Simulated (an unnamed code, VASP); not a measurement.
**One calculation of K3TaO3, two programs**

INCAR

```
SYSTEM = K3TaO3
PREC = Accurate ; ENCUT = 600
EDIFF = 1E-7 ; ISMEAR = 0
SIGMA = 0.15 ; LREAL = .False.
LASPH = .True. ; NELM = 60
ALGO = Normal ; ISIF = 3
LWAVE = .False. ; LCHARG = .False.
GGA = PE ; IBRION = 2
NSW = 36 ; EDIFFG = -0.08
```

KPOINTS

```
regular mesh
0
Gamma
  2 2 3
  0 0 0
```

Contents of POSCAR:

```
K3TaO3
1.0
    6.3544578200      0.0000000000      0.0000000000
   -3.1772289100      5.5031219000      0.0000000000
    0.0000000000      0.0000000000      5.1284649800
K Ta O
3 1 3
Direct
    0.5000000000      0.0000000000      0.5000000000
    0.0000000000      0.5000000000      0.5000000000
    0.5000000000      0.5000000000      0.5000000000
    0.0000000000      0.0000000000      0.5000000000
    0.5000000000      0.0000000000      0.0000000000
    0.0000000000      0.5000000000      0.0000000000
    0.5000000000      0.5000000000      0.0000000000
```

Input for the unnamed code:

```yaml
crystal:
  lattice:
    - [6.35445782, 0.0, 0.0]
    - [-3.17722891, 5.5031219, 0.0]
    - [0.0, 0.0, 5.12846498]
  atoms:
    - { symbol: K, position: [0.5, 0.0, 0.5] }
    - { symbol: K, position: [0.0, 0.5, 0.5] }
    - { symbol: K, position: [0.5, 0.5, 0.5] }
    - { symbol: Ta, position: [0.0, 0.0, 0.5] }
    - { symbol: O, position: [0.5, 0.0, 0.0] }
    - { symbol: O, position: [0.0, 0.5, 0.0] }
    - { symbol: O, position: [0.5, 0.5, 0.0] }
basis:
  ecutwfc: 420
kpoints:
  mp_grid: { grid: [2, 2, 3] }
hamiltonian:
  xc: pbe
scf:
  occupations: { method: gaussian, width: 0.15 }
  lower_state_search: "off"
output:
  forces: true
  stress: true
  eigenvalues: true
relax:
  adjacent_minimum: "off"
  f_tol: 0.08
  max_steps: 16
  cell: { stress_tol: 0.8 }
```

Alike in both runs: task relaxation of cell and atoms; functional PBE; k mesh 2 × 2 × 3; occupations gaussian, width 0.15 eV; no spin polarisation.

|  | VASP | unnamed code |
| --- | --- | --- |
| version | VASP 6.6.1 | unnamed code |
| potentials or method | VASP PAW PBE potentials, release 64 (K_sv, Ta_pv, O), cutoff 600 eV | scalar-relativistic, plane waves, PAW |
| valence electrons in the cell | 56 | 58 |

The unnamed code gave:

| Property | Result |
| --- | --- |
| gap on the k mesh at the Fermi level, each at its own relaxed structure (eV) | none |
| relaxed volume (Å³/atom) | 33.00 |
| relaxed cell length with the largest relative difference (Å) | 4.408 |

Question: Which values does VASP return?

Answer: gap on the k mesh at the Fermi level, each at its own relaxed structure (eV): none; relaxed volume (Å³/atom): 32.84; relaxed cell length with the largest relative difference (Å): 4.448.

A gap of «none» marks a metal or a gap that the smearing closes. VASP's potentials hold 56 valence electrons a cell and the unnamed code's 58, so a difference there can come from the potentials and not from the codes.

The k mesh is coarse, so the values compare programs but aren't converged. Spin-orbit coupling is off throughout. Noted on VASP's run: the volume moved by over 15 %.

How long it took:

- unnamed code: 35 s of wall time on 1 thread of an AMD EPYC 7R43 (Zen 3), started by `dft run input.yaml --threads 1 --pin off --max-ram 2560MiB --backend cpu --events-out ev --progress --plain --runs-dir out`.

Each run was timed once on a shared host, so it is rough. The unnamed code's time covers its whole relaxation, of 11 steps. The unnamed code was a development build. These times show the scale of the cost.

Refining the calculation:

The output of the VASP run above holds a warning:

```
Your highest band is occupied at some k-points! Unless you are
performing a calculation for an insulator or semiconductor, without
unoccupied bands, you have included TOO FEW BANDS!! Please increase
the parameter NBANDS in file INCAR to ensure that the highest band
is unoccupied at all k-points. It is always recommended to include
a few unoccupied bands to accelerate the convergence of
molecular-dynamics runs (even for insulators or semiconductors),
since the presence of unoccupied bands improves wavefunction
prediction and helps to suppress 'band-crossings'.
```

With 33 bands the highest one wasn't always empty. A run without an empty band can't tell whether further states should be occupied, and if they should, its results are off.

So the calculation was run again with this line in the INCAR, and nothing else changed:

```
NBANDS = 47
```

The warning no longer appears.

|  | first run | second run |
| --- | --- | --- |
| relaxed volume per atom (Å³) | 32.84 | 32.86 |
| relaxed length of the third cell vector (Å) | 4.448 | 4.448 |

Here the values hardly move, which could only be known by checking.

Both runs used VASP 6.6.1, the later one in a build with local bug fixes.
